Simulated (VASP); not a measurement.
# HfS2: G0W0 gap of a sheet against vacuum, part 4 of 5 (continued)

How does the G0W0 gap of a single sheet of HfS2 depend on the vacuum between its repeats?

VASP 6.6.1, plane waves and PAW; the level of theory is named at each step.

So far, quasiparticle gap on the mesh (eV): step 5 (G0W0, box 11 Å, bands in the sums 312) 3.38. Also gap on the k-mesh (eV): step 4 (empty bands, box 11 Å) 1.78.

### Step 9. Ground state with more vacuum, box 14 Å, height 14

This step: PBE; plane waves and PAW (Hf_sv_GW, S_GW) (VASP 6.6.1).

The cell is made 14 Å high around the same sheet, and the chain is run again; the band count grows with the volume, so that the sums reach the same energy.

File INCAR:

```
SYSTEM = HfS2
PREC = Accurate
ENCUT = 330
EDIFF = 1E-08
NELM = 100
ISMEAR = 0
SIGMA = 0.01
LREAL = .FALSE.
ALGO = Normal
GGA = PE
NBANDS = 18
LASPH = .TRUE.
LORBIT = 11
LWAVE = .TRUE.
LCHARG = .FALSE.
KPAR = 8
```

File POSCAR:

```
HfS2
1.0
    4.0792851200      0.0000000000      0.0000000000
   -2.0396425600      3.5327645432      0.0000000000
    0.0000000000      0.0000000000     14.0000000000
Hf S
1 2
Direct
    0.0000000000      0.0000000000      0.5000000000
    0.3333333333      0.6666666667      0.5869699724
    0.6666666667      0.3333333333      0.4130300276
```

KPOINTS is that of step 8.

On the command line:

```console
$ mpirun -np 8 vasp_std
```

Log:

```text
[... set-up lines as in an earlier step ...]
 entering main loop
       N       E                     dE             d eps       ncg     rms          rms(c)
DAV:   1     0.161554318590E+03    0.16155E+03   -0.93707E+03   552   0.731E+02
DAV:   2    -0.162511701664E+02   -0.17781E+03   -0.17547E+03   658   0.222E+02
DAV:   3    -0.286840891908E+02   -0.12433E+02   -0.12408E+02   572   0.678E+01
DAV:   4    -0.289423056926E+02   -0.25822E+00   -0.25808E+00   736   0.904E+00
[...]
DAV:  23    -0.249654065910E+02   -0.41548E-06   -0.12281E-08   458   0.354E-04    0.797E-04
DAV:  24    -0.249654066017E+02   -0.10752E-07   -0.65300E-10   486   0.115E-04    0.272E-05
DAV:  25    -0.249654066015E+02    0.19554E-09   -0.21473E-10   388   0.777E-05
   1 F= -.24965407E+02 E0= -.24965407E+02  d E =-.726780E-79
 writing wavefunctions
```

It took 19 s on 8 MPI ranks; peak memory 1.7 GiB; 2.3 min of CPU time.

From OUTCAR (step 9):

```text
  Total       -6.3663933     -6.3663933     -0.1746194      0.0000000      0.0000000      0.0000000
  in kB      -50.5565298    -50.5565298     -1.3866804      0.0000000      0.0000000      0.0000000
  external PRESSURE =     -34.1665800 kB  Pullay stress =       0.0000000 kB

 POSITION                                       TOTAL-FORCE (eV/Angst)
 -----------------------------------------------------------------------------------
      0.00000      0.00000      7.00000        -0.000000      0.000000      0.000000
     -0.00000      2.35518      8.21758         0.000000      0.000000      0.043375
      2.03964      1.17759      5.78242        -0.000000      0.000000     -0.043375
 -----------------------------------------------------------------------------------
    total drift:                                0.000000     -0.000000     -0.000000

  FREE ENERGIE OF THE ION-ELECTRON SYSTEM (eV)
  ---------------------------------------------------
  free  energy   TOTEN  =       -24.9654066015 eV

  energy  without entropy=      -24.9654066015  energy(sigma->0) =      -24.96540660

[... 1 part as in an earlier step ...]

[... 2 further parts left out ...]
[key lines of the parts left out:]
E-fermi :  -2.6077
```

### Step 10. Empty bands, box 14 Å, height 14

The empty bands are made again, for the run that follows.

File INCAR:

```
SYSTEM = HfS2
PREC = Accurate
ENCUT = 330
ISMEAR = 0
SIGMA = 0.01
LREAL = .FALSE.
GGA = PE
NBANDS = 392
LASPH = .TRUE.
ALGO = Exact
NELM = 1
LWAVE = .TRUE.
LCHARG = .FALSE.
LOPTICS = .TRUE.
NEDOS = 1000
CSHIFT = 0.1
```

POSCAR is that of step 9.

KPOINTS is that of step 9.

On the command line:

```console
$ mpirun -np 8 vasp_std
```

Log:

```text
[banner, memory and clock lines left out]
running    8 mpi-ranks, on    1 nodes
[...]
[... a notice as in an earlier step ...]

 LDA part: xc-table for (Slater+PW92), standard interpolation
 found WAVECAR, reading the header
  number of bands has changed, file:    18 present:   392
  trying to continue reading WAVECAR, but it might fail
 POSCAR, INCAR and KPOINTS ok, starting setup
[...]
reading WAVECAR
 random initialization beyond band           18
 the WAVECAR file was read successfully
 initial charge from wavefunction
 entering main loop
       N       E                     dE             d eps       ncg     rms          rms(c)
DIA:   1    -0.249654066029E+02   -0.24965E+02    0.00000E+00     0   0.000E+00
   1 F= -.24965407E+02 E0= -.24965407E+02  d E =-.735850E-19
 writing wavefunctions
 optical routines
 imaginary and real dielectric function
 recalculating local potential from charge density
 direction            1
 direction            2
 direction            3
```

The job ended after 2.2 min (8 MPI ranks; peak memory 3.5 GiB; 16 min of CPU time).

OUTCAR, selected parts (step 10):

```text
  Total       -6.3663914     -6.3663914     -0.1745905      0.0000000      0.0000000      0.0000000
  in kB      -50.5565149    -50.5565149     -1.3864507      0.0000000      0.0000000      0.0000000
  external PRESSURE =     -34.1664935 kB  Pullay stress =       0.0000000 kB

 POSITION                                       TOTAL-FORCE (eV/Angst)
 -----------------------------------------------------------------------------------
      0.00000      0.00000      7.00000        -0.000000      0.000000      0.000000
     -0.00000      2.35518      8.21758         0.000000      0.000000      0.043373
      2.03964      1.17759      5.78242        -0.000000     -0.000000     -0.043373
 -----------------------------------------------------------------------------------
    total drift:                                0.000000     -0.000000      0.000000

  FREE ENERGIE OF THE ION-ELECTRON SYSTEM (eV)
  ---------------------------------------------------
  free  energy   TOTEN  =       -24.9654066029 eV

  energy  without entropy=      -24.9654066029  energy(sigma->0) =      -24.96540660

[... 1 part as in an earlier step ...]

[... 2 further parts left out ...]
[key lines of the parts left out:]
E-fermi :  -2.6795
```

WAVECAR now holds 392 bands for 24 electrons.

### Step 11. G0W0, box 14 Å, bands in the sums 392, height 14

This step: G0W0 on PBE; plane waves and PAW (Hf_sv_GW, S_GW) (VASP 6.6.1).

File INCAR:

```
SYSTEM = HfS2
PREC = Accurate
ENCUT = 330
ISMEAR = 0
SIGMA = 0.01
LREAL = .FALSE.
GGA = PE
NBANDS = 392
LASPH = .TRUE.
ALGO = EVGW0
NELMGW = 1
ENCUTGW = 90
NOMEGA = 48
PRECFOCK = Fast
NBANDSGW = 24
LWAVE = .FALSE.
LCHARG = .FALSE.
```

POSCAR is that of step 10.

KPOINTS is that of step 10.

On the command line:

```console
$ mpirun -np 8 vasp_std
```

Log:

```text
[banner, memory and clock lines left out]
running    8 mpi-ranks, on    1 nodes
[...]
[... a notice as in an earlier step ...]

 [... a notice as in an earlier step ...]

 LDA part: xc-table for (Slater+PW92), standard interpolation
 found WAVECAR, reading the header
 POSCAR, INCAR and KPOINTS ok, starting setup
[...]
reading WAVECAR
 the WAVECAR file was read successfully
 initial charge from wavefunction
 available memory per node:     86.65 GB, setting MAXMEM to     88726

 The Fermi energy was updated, please check that it is located mid-gap
 values below the HOMO (VB) or above the LUMO (CB) will cause erroneous energies
 E-fermi :  -1.8515

 calculate exact exchange contribution
 the WAVEDER file was read successfully
 [... a notice as in an earlier step ...]

energies w=
    0.000    0.000    0.914    0.000    1.824    0.000    2.727    0.000
    3.620    0.000    4.501    0.000    5.368    0.000    6.220    0.000
    7.057    0.000    7.878    0.000    8.685    0.000    9.478    0.000
[...]
total number of BLAS operations      15520.83 Gflops
NQ=   8    0.3333    0.1111    0.0000,
|.........|.........|.........|.........|.........|.........|.........|.........
 performed      15108000 updates of chi_q(r,r)
 total number of BLAS operations      18288.36 Gflops
NQ=   9    0.4444    0.1111    0.0000,
|.........|.........|.........|.........|.........|.........|.........|.........
 performed      17032000 updates of chi_q(r,r)
 total number of BLAS operations      20726.68 Gflops
NQ=  10    0.2222    0.2222    0.0000,
|.........|.........|.........|.........|.........|.........|.........|.........
 performed      18956000 updates of chi_q(r,r)
 total number of BLAS operations      23104.12 Gflops
NQ=  11    0.3333    0.2222    0.0000,
|.........|.........|.........|.........|.........|.........|.........|.........
 performed      21218000 updates of chi_q(r,r)
 total number of BLAS operations      25928.56 Gflops
NQ=  12    0.3333    0.3333    0.0000,
|.........|.........|.........|.........|.........|.........|.........|.........
 performed      22389000 updates of chi_q(r,r)
 total number of BLAS operations      27420.58 Gflops
 resolving degeneracies of screened two electron integrals

 calculate QP shifts <psi_nk| G(iteration)W_0 |psi_nk>: iteration 1
 entering main loop
```

The job ended after 8.8 min (8 MPI ranks; peak memory 4.2 GiB; 66 min of CPU time).

From OUTCAR (step 11):

```text
 QP shifts <psi_nk| G(iteration)W_0 |psi_nk>: iteration 1
 for sc-GW calculations column KS-energies equals QP-energies in previous step
 and V_xc(KS)=  KS-energies - (<T + V_ion + V_H > + <T+V_H+V_ion>^1  + <V_x>^1)
 k-point   1 :       0.0000    0.0000    0.0000
  band No.  KS-energies  QP-energies   sigma(KS)   V_xc(KS)     V^pw_x(r,r')   Z            occupation Imag(sigma)
    ...
      9      -5.6555      -6.6615     -13.1101     -11.7559     -15.6004       0.7429       2.0000       0.6727
     10      -3.0951      -3.8565     -14.2885     -13.2776     -15.7188       0.7532       2.0000       0.2932
     11      -3.0951      -3.8565     -14.2885     -13.2776     -15.7188       0.7532       2.0000       0.2932
     12      -3.0659      -3.9308     -13.0402     -11.8842     -14.6431       0.7482       2.0000       0.3669
     13      -0.9633      -0.0515     -11.2425     -12.4438      -7.3285       0.7590       0.0000      -0.3955
     14      -0.9633      -0.0515     -11.2425     -12.4438      -7.3285       0.7590       0.0000      -0.3955
     15      -0.2079       0.5140     -10.3181     -11.2765      -6.2288       0.7531       0.0000      -0.4679
     16       2.5017       2.9515      -5.4154      -5.9548      -2.7466       0.8338       0.0000      -0.3470
    ...

[... 1 part as in an earlier step ...]

[... 2 further parts left out ...]
[key lines of the parts left out:]
E-fermi :  -1.8515
```

The gap is now 3.473 eV, +96 meV against the lowest cell. Of the change against the lowest cell, +1 meV is already in the starting gap. The sheet keeps a typed, unrelaxed lattice constant, and the Coulomb interaction between its repeats isn't cut. Spin-orbit coupling is left out. VASP warns that the automatic setting of its frequency mesh failed and advises more k points, so the value is in doubt.

### Step 12. Ground state with more vacuum, box 18 Å, height 18

This step: PBE; plane waves and PAW (Hf_sv_GW, S_GW) (VASP 6.6.1).

The cell is made 18 Å high around the same sheet, and the chain is run again; the band count grows with the volume, so that the sums reach the same energy.

File INCAR:

```
SYSTEM = HfS2
PREC = Accurate
ENCUT = 330
EDIFF = 1E-08
NELM = 100
ISMEAR = 0
SIGMA = 0.01
LREAL = .FALSE.
ALGO = Normal
GGA = PE
NBANDS = 18
LASPH = .TRUE.
LORBIT = 11
LWAVE = .TRUE.
LCHARG = .FALSE.
KPAR = 8
```

File POSCAR:

```
HfS2
1.0
    4.0792851200      0.0000000000      0.0000000000
   -2.0396425600      3.5327645432      0.0000000000
    0.0000000000      0.0000000000     18.0000000000
Hf S
1 2
Direct
    0.0000000000      0.0000000000      0.5000000000
    0.3333333333      0.6666666667      0.5676433119
    0.6666666667      0.3333333333      0.4323566881
```

KPOINTS is that of step 11.

On the command line:

```console
$ mpirun -np 8 vasp_std
```

Log:

```text
[... set-up lines as in an earlier step ...]
 entering main loop
       N       E                     dE             d eps       ncg     rms          rms(c)
DAV:   1     0.176049054813E+03    0.17605E+03   -0.88069E+03   552   0.703E+02
DAV:   2    -0.139322869680E+02   -0.18998E+03   -0.18662E+03   670   0.223E+02
DAV:   3    -0.286692960513E+02   -0.14737E+02   -0.14714E+02   590   0.737E+01
DAV:   4    -0.289424705041E+02   -0.27317E+00   -0.27305E+00   742   0.953E+00
[...]
DAV:  23    -0.249653764864E+02   -0.13540E-05   -0.38270E-08   548   0.657E-04    0.523E-03
DAV:  24    -0.249653765535E+02   -0.67169E-07   -0.42481E-09   470   0.288E-04    0.189E-03
DAV:  25    -0.249653765547E+02   -0.11869E-08   -0.35082E-10   406   0.107E-04
   1 F= -.24965377E+02 E0= -.24965377E+02  d E =-.496313E-79
 writing wavefunctions
```

The job ended after 24 s (8 MPI ranks; peak memory 2 GiB).

Parts of OUTCAR (step 12):

```text
  Total       -6.3684013     -6.3684013     -0.1768098      0.0000000      0.0000000      0.0000000
  in kB      -39.3341477    -39.3341477     -1.0920578      0.0000000      0.0000000      0.0000000
  external PRESSURE =     -26.5867844 kB  Pullay stress =       0.0000000 kB

 POSITION                                       TOTAL-FORCE (eV/Angst)
 -----------------------------------------------------------------------------------
      0.00000      0.00000      9.00000         0.000000      0.000000      0.000000
     -0.00000      2.35518     10.21758         0.000000     -0.000000      0.043354
      2.03964      1.17759      7.78242        -0.000000      0.000000     -0.043354
 -----------------------------------------------------------------------------------
    total drift:                               -0.000000      0.000000      0.000000

  FREE ENERGIE OF THE ION-ELECTRON SYSTEM (eV)
  ---------------------------------------------------
  free  energy   TOTEN  =       -24.9653765547 eV

  energy  without entropy=      -24.9653765547  energy(sigma->0) =      -24.96537655

[... 1 part as in an earlier step ...]

[... 2 further parts left out ...]
[key lines of the parts left out:]
E-fermi :  -3.4358
```

### Step 13. Empty bands, box 18 Å, height 18

The empty bands are made again, for the run that follows.

File INCAR:

```
SYSTEM = HfS2
PREC = Accurate
ENCUT = 330
ISMEAR = 0
SIGMA = 0.01
LREAL = .FALSE.
GGA = PE
NBANDS = 504
LASPH = .TRUE.
ALGO = Exact
NELM = 1
LWAVE = .TRUE.
LCHARG = .FALSE.
LOPTICS = .TRUE.
NEDOS = 1000
CSHIFT = 0.1
```

POSCAR is that of step 12.

KPOINTS is that of step 12.

On the command line:

```console
$ mpirun -np 8 vasp_std
```

Log:

```text
[banner, memory and clock lines left out]
running    8 mpi-ranks, on    1 nodes
[...]
[... a notice as in an earlier step ...]

 LDA part: xc-table for (Slater+PW92), standard interpolation
 found WAVECAR, reading the header
  number of bands has changed, file:    18 present:   504
  trying to continue reading WAVECAR, but it might fail
 POSCAR, INCAR and KPOINTS ok, starting setup
[...]
reading WAVECAR
 random initialization beyond band           18
 the WAVECAR file was read successfully
 initial charge from wavefunction
 entering main loop
       N       E                     dE             d eps       ncg     rms          rms(c)
DIA:   1    -0.249653765591E+02   -0.24965E+02    0.00000E+00     0   0.000E+00
   1 F= -.24965377E+02 E0= -.24965377E+02  d E =-.145066E-68
 writing wavefunctions
 optical routines
 imaginary and real dielectric function
 recalculating local potential from charge density
 direction            1
 direction            2
 direction            3
```

The job ended after 4.5 min (8 MPI ranks; peak memory 5 GiB).

From OUTCAR (step 13):

```text
  Total       -6.3683442     -6.3683442     -0.1768784      0.0000000      0.0000000      0.0000000
  in kB      -39.3337953    -39.3337953     -1.0924818      0.0000000      0.0000000      0.0000000
  external PRESSURE =     -26.5866908 kB  Pullay stress =       0.0000000 kB

 POSITION                                       TOTAL-FORCE (eV/Angst)
 -----------------------------------------------------------------------------------
      0.00000      0.00000      9.00000         0.000000      0.000000      0.000000
     -0.00000      2.35518     10.21758        -0.000000      0.000000      0.043361
      2.03964      1.17759      7.78242         0.000000     -0.000000     -0.043361
 -----------------------------------------------------------------------------------
    total drift:                               -0.000000      0.000000      0.000000

  FREE ENERGIE OF THE ION-ELECTRON SYSTEM (eV)
  ---------------------------------------------------
  free  energy   TOTEN  =       -24.9653765591 eV

  energy  without entropy=      -24.9653765591  energy(sigma->0) =      -24.96537656

[... 1 part as in an earlier step ...]

[... 2 further parts left out ...]
[key lines of the parts left out:]
E-fermi :  -3.4453
```

WAVECAR now holds 504 bands for 24 electrons.

### Going back to the frequency grid

Step 8, named below, is in an earlier part.

One thing was left open. The log of the run of step 11 says:

```text
|     Automatic setting of frequency mesh for GW failed. Frequency mesh       |
|     properly not suitable for determining QP energies. Consider             |
|     increasing number of kpoints.                                           |
```

The input set NOMEGA = 48 and nothing else about the grid, which reaches 168 eV with a spacing of 0.78 eV near 10 eV. Its first step, 0.91 eV, is too large beside a starting gap of 1.78 eV. The warning suggests more k points, but the grid itself can be refined on the same mesh. Unless CSHIFT is set, fewer frequencies also mean a wider broadening of the response, and a wide broadening shifts the quasiparticle levels.

The rerun takes more frequencies, sets the end of the grid's dense part (OMEGAMAX), and fixes CSHIFT so that grid and broadening can be tested one at a time. After a fresh ground state and empty bands, the GW step runs with these changes:

```diff
-NOMEGA = 48
+NOMEGA = 384
+MAXMEM = 1400
+OMEGAMAX = 30
+CSHIFT = 0.2
```

MAXMEM only caps each rank's memory. All runs of the test:

| run | NOMEGA | OMEGAMAX (eV) | CSHIFT (eV) | spacing near 10 eV (eV) | grid warning | gap (eV) | wall time |
| --- | --- | --- | --- | --- | --- | --- | --- |
| first run | 48 | default | default | 0.78 | yes | 3.473 | 8.8 min |
| the same again | 48 | default | default | 0.78 | yes | 3.473 | 5 min |
| test | 192 | 30 | 0.4 | 0.29 | no | 3.159 | 6.2 min |
| test | 192 | 30 | 0.2 | 0.29 | no | 3.137 | 6 min |
| rerun | 384 | 30 | 0.2 | 0.15 | no | 3.132 | 16 min |

Doubling the grid from 192 to 384 points moves the gap by 5 meV, and the warning is gone. Halving the broadening from 0.4 to 0.2 eV moves it by 22 meV. So the frequency integration is now good to about 0.03 eV. The first run was on 8 MPI ranks of AMD EPYC 7R43 (Zen 3), shared host. The new runs used another build of VASP 6.6.1, on 14 MPI ranks of AMD EPYC (Zen 3) in a virtual machine, shared host.

Each of these GW runs was repeated in this way:

| run | first gap (eV) | rerun (eV) | change (eV) | NOMEGA | last doubling (eV) | wall time, on various hosts |
| --- | --- | --- | --- | --- | --- | --- |
| G0W0 on PBE, 312 bands, third cell vector 11.000 Å | 3.377 | 3.070 | -0.307 | 48 → 384 | -0.004 | 6.7 min (8 ranks) → 5.5 min (13 ranks) |
| G0W0 on PBE, 352 bands, third cell vector 12.500 Å (step 8) | 3.430 | 3.103 | -0.327 | 48 → 384 | -0.005 | 6.8 min (8 ranks) → 6.8 min (16 ranks) |
| G0W0 on PBE, 392 bands, third cell vector 14.000 Å (step 11) | 3.473 | 3.132 | -0.341 | 48 → 384 | -0.005 | 8.8 min (8 ranks) → 16 min (14 ranks) |

The coarse grids put every gap too high, by 0.31 to 0.34 eV. The reruns' values replace them. The error isn't the same in every run: differences between these gaps change by up to 0.03 eV, so comparisons between the runs should be read from the reruns too. Any other number above that rests on the quasiparticle levels is still that of the coarse grid. The reruns keep the bands, response cutoff and k mesh of the first, so they say nothing about convergence in those.

(Part 4 of 5 ends here.)

[Lines on the potential files, build, host, timing and source positions are cut from VASP's logs without a mark.]

[Logs are printed without paths, hosts, clocks, repeated set-up lines and the standing remarks that a program may print on its own settings, such as how far it seeks lower states.]

[Hosts, paths, dates, database ids (printed as entryN), source tags and the programs' standing remarks are cut or masked in the printed files.]

[Pressures printed for these runs are not shown converged in the cutoff: they can be off by several GPa and have the wrong sign.]

[In band tables of VASP the shares of atoms and orbitals are scaled to a sum of 1 inside the atoms' spheres.]
